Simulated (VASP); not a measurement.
# BAs (F-43m) in VASP: settings compared, part 2 of 2

VASP 6.6.1. Earlier steps stand in the parts before.

### Step 4. Dielectric tensor, r2SCAN

This run uses another cell than the first one, of 13.68 Å³/atom, 1.010 times its volume.

Input file INCAR:

```
PREC = Accurate ; ENCUT = 520
EDIFF = 1E-8 ; ISMEAR = 0
SIGMA = 0.01 ; LREAL = False
LASPH = True ; NELM = 80
ALGO = Normal ; ISIF = 2
LWAVE = False ; LCHARG = False
METAGGA = R2SCAN ; LMIXTAU = True
LCALCEPS = True
```

Input file KPOINTS:

```
regular mesh
0
Gamma
  8 8 8
```

Input file POSCAR:

```
BAs
1.0
    0.0000000000      2.3918677353      2.3918677353
    2.3918677353      0.0000000000      2.3918677353
    2.3918677353      2.3918677353      0.0000000000
B As
1 1
Direct
    0.0000000000      0.0000000000      0.0000000000
    0.2500000000      0.2500000000      0.2500000000
```

Potentials or basis: VASP PAW PBE potentials, release 64 (B, As).

On the command line:

```bash
> cat potpaw_PBE.64/B/POTCAR potpaw_PBE.64/As/POTCAR > POTCAR
> mpirun -np 1 vasp_std > vasp.out
```

OUTCAR:

```text
PREC = Accurate
   ENCUT = 520
   EDIFF = 1E-8
   ISMEAR = 0
   LREAL = False
   LASPH = True
   NELM = 80
   ISIF = 2
   METAGGA = R2SCAN

 ion  position               nearest neighbor table
   1  0.000  0.000  0.000-   2 2.07   2 2.07   2 2.07   2 2.07
   2  0.250  0.250  0.250-   1 2.07   1 2.07   1 2.07   1 2.07

  LATTYP: Found a face centered cubic cell.
 ALAT       =     4.7837354706

  Lattice vectors:

 A1 = (   0.0000000000,   2.3918677353,   2.3918677353)
 A2 = (   2.3918677353,   0.0000000000,   2.3918677353)
 A3 = (   2.3918677353,   2.3918677353,   0.0000000000)

Analysis of symmetry for initial positions (statically):
=====================================================================
 Subroutine PRICEL returns:
 Original cell was already a primitive cell.

 Routine SETGRP: Setting up the symmetry group for a
 face centered cubic supercell.

 Subroutine GETGRP returns: Found 24 space group operations
[... 457 lines left out ...]
  y     0.00000     0.00000     0.00000    -0.00000     0.00000     0.01910
  z    -0.00000    -0.00000     0.00000     0.01910     0.00000    -0.00000

 PIEZOELECTRIC TENSOR (including local field effects) (C/m^2)
          XX          YY          ZZ          XY          YZ          ZX
  --------------------------------------------------------------------------------
  x     0.00000     0.00000     0.00000     0.00000     0.01118    -0.00000
  y     0.00000     0.00000     0.00000    -0.00000     0.00000     0.01118
  z    -0.00000    -0.00000     0.00000     0.01118     0.00000    -0.00000

 BORN EFFECTIVE CHARGES (including local field effects) (in |e|, cummulative output)
 ---------------------------------------------------------------------------------
 ion    1
    1    -0.39892     0.00000    -0.00000
    2    -0.00000    -0.39892    -0.00000
    3    -0.00000     0.00000    -0.39892
 ion    2
    1     0.39892     0.00000     0.00000
    2     0.00000     0.39892     0.00000
    3     0.00000    -0.00000     0.39892

  FORCE on cell =-STRESS in cart. coord.  units (eV):
  Direction    XX          YY          ZZ          XY          YZ          ZX
  --------------------------------------------------------------------------------------
  -------------------------------------------------------------------------------------
  Total        0.0435675      0.0435675      0.0435675      0.0000000     -0.0000000     -0.0000000
  in kB        2.5505373      2.5505373      2.5505373      0.0000000     -0.0000000     -0.0000000
  external PRESSURE =       2.5505373 kB  Pullay stress =       0.0000000 kB

 VOLUME and BASIS-vectors are now :
 -----------------------------------------------------------------------------
  energy-cutoff  :      520.00
  volume of cell :       27.37
      direct lattice vectors                 reciprocal lattice vectors
     0.000000000  2.391867735  2.391867735    -0.209041659  0.209041659  0.209041659
     2.391867735  0.000000000  2.391867735     0.209041659 -0.209041659  0.209041659
     2.391867735  2.391867735  0.000000000     0.209041659  0.209041659 -0.209041659

 POSITION                                       TOTAL-FORCE (eV/Angst)
 -----------------------------------------------------------------------------------
      0.00000      0.00000      0.00000        -0.000000      0.000000     -0.000000
      1.19593      1.19593      1.19593         0.000000     -0.000000      0.000000
 -----------------------------------------------------------------------------------
    total drift:                               -0.000000     -0.000000     -0.000000

  FREE ENERGIE OF THE ION-ELECTRON SYSTEM (eV)
  ---------------------------------------------------
  free  energy   TOTEN  =       -22.2540930956 eV

  energy  without entropy=      -22.2540930956  energy(sigma->0) =      -22.25409310
```

OSZICAR:

```text
N       E                     dE             d eps       ncg     rms          rms(c)
DAV:   1     0.244798336802E+01    0.24480E+01   -0.42275E+03   464   0.921E+02
DAV:   2    -0.234767820551E+02   -0.25925E+02   -0.24595E+02   736   0.110E+02
DAV:   3    -0.238453677070E+02   -0.36859E+00   -0.36859E+00   520   0.175E+01
[... 12 lines left out ...]
DMP:  10    -0.222540929450E+02   -0.14781E-06   -0.97106E-07  1200   0.126E-06   0.224E-06
DMP:  11    -0.222540930145E+02   -0.69488E-07   -0.51084E-07  1200   0.733E-07   0.105E-06
DMP:  12    -0.222540930528E+02   -0.38247E-07   -0.30732E-07  1200   0.437E-07   0.638E-07
DMP:  13    -0.222540930762E+02   -0.23444E-07   -0.17265E-07  1200   0.221E-07   0.405E-07
DMP:  14    -0.222540930891E+02   -0.12900E-07   -0.87166E-08  1200   0.106E-07   0.215E-07
DMP:  15    -0.222540930956E+02   -0.64353E-08   -0.45193E-08  1200   0.577E-08   0.106E-07
   1 F= -.22254093E+02 E0= -.22254093E+02  d E =-.315975E-16
```

stdout:

```text
POSCAR found type information on POSCAR B As
 POSCAR found :  2 types and       2 ions
 scaLAPACK will be used
 -----------------------------------------------------------------------------
|                                                                             |
[... 110 lines left out ...]
 p_tot=(  0.598E+01  0.600E+01  0.598E+01 )
dp_tot=(  0.120E-04  0.124E-01  0.119E-04 )  diag[e(oo)]=(    ---    9.22053    ---   )
 p_tot=(  0.598E+01  0.600E+01  0.598E+01 )
dp_tot=(  0.120E-04  0.124E-01  0.120E-04 )  diag[e(oo)]=(    ---    9.23033    ---   )
 p_tot=(  0.598E+01  0.600E+01  0.598E+01 )
dp_tot=(  0.121E-04  0.124E-01  0.121E-04 )  diag[e(oo)]=(    ---    9.22360    ---   )
 p_tot=(  0.598E+01  0.600E+01  0.598E+01 )
dp_tot=(  0.121E-04  0.124E-01  0.121E-04 )  diag
```

Run time: 15 min. Hardware: 1 thread of Intel Xeon 6975P-C (Granite Rapids), shared host; peak memory 0.3 GiB.

Results:

```yaml
Band_gap_on_the_k_mesh: 1.39 eV, indirect (least direct gap 3.44 eV)
Electronic_dielectric_tensor_diagonal: 9.20
Born_charges_mean_of_the_diagonal: B -0.40; As +0.40 e
```

Levels at points of the mesh, in eV from the valence-band top:
```csv
k point,band 1,band 2,band 3,band 4,band 5,band 6,band 7,band 8
"(0.00, 0.00, 0.00)",-16.12,0.00,0.00,0.00,3.44,3.44,3.44,5.10
"(0.50, 0.00, 0.00)",-13.11,-9.21,-1.93,-1.93,2.95,5.05,5.05,9.57
"(0.50, 0.50, 0.00)",-11.68,-9.04,-4.29,-4.29,1.62,1.70,12.12,12.12
```

Electronic dielectric tensor:
```
9.20 0.00 0.00
0.00 9.20 0.00
0.00 0.00 9.20
```

Born effective charge tensors (e):
atom 1, B
```
-0.40  0.00  0.00
 0.00 -0.40  0.00
 0.00  0.00 -0.40
```
atom 2, As
```
0.40 0.00 0.00
0.00 0.40 0.00
0.00 0.00 0.40
```

Dipole moments of the cell (e·Å, modulo the quantum; the electronic one includes what the last applied field induces): ionic 5.980, 5.980, 5.980; electronic 0.004, 0.004, 0.016

Caveat: the PAW data sets were made with another functional, which shifts forces and pressure a little.

### Step 5. The runs side by side

| task | level | cell | gap on the mesh (eV) |
| --- | --- | --- | --- |
| vibrations by perturbation theory | PBEsol | a = 3.371 Å, angles 60.0°, 2 atoms | - |
| dielectric tensor | PBE | a = 3.383 Å, angles 60.0°, 2 atoms | 1.19 |
| dielectric tensor | r2SCAN | a = 3.383 Å, angles 60.0°, 2 atoms | 1.39 |

Alike in all rows: potentials or basis VASP PAW PBE potentials, release 64 (B, As); no spin polarisation; k mesh 8 × 8 × 8; cutoff (eV) 520; smearing gaussian 0.01 eV.

Caveats: the PAW data sets were made with another functional, which shifts forces and pressure a little (some runs).

Total energies depend on the potentials used, so only differences within one code and one set of settings carry meaning.

Follow-up:

There is a warning in the output of one of the VASP runs behind these results (BAs, r2SCAN, 8×8×8 mesh):

```
One or more components of EFIELD_PEAD are too large for comfort. In
all probability, you are too near to the onset of Zener tunneling.
Possible SOLUTIONS:
) Choose a smaller electric field.
) Use a less dense grid of k-points.
```

The finite field is too strong for this gap and k mesh. Near the onset of Zener tunnelling the polarised state is no longer stable, and the response needn't be linear. A weaker field also needs a tight EDIFF, as the signal shrinks with it.

The run was repeated with this line in the INCAR, and nothing else changed:

```
EFIELD_PEAD = 0.002 0.002 0.002
```

The warning no longer appears.

|  | first run | second run |
| --- | --- | --- |
| electronic dielectric constant, mean of the diagonal | 9.20 | 9.18 |
| largest Born charge in size, mean of the diagonal (e) | 0.40 | 0.40 |

Here the values hardly move, which could only be known by checking.

Both runs used VASP 6.6.1, the later one in a build with local bug fixes. The second took 7.4 min on one core of an Intel Xeon 6975P-C, on a shared host.
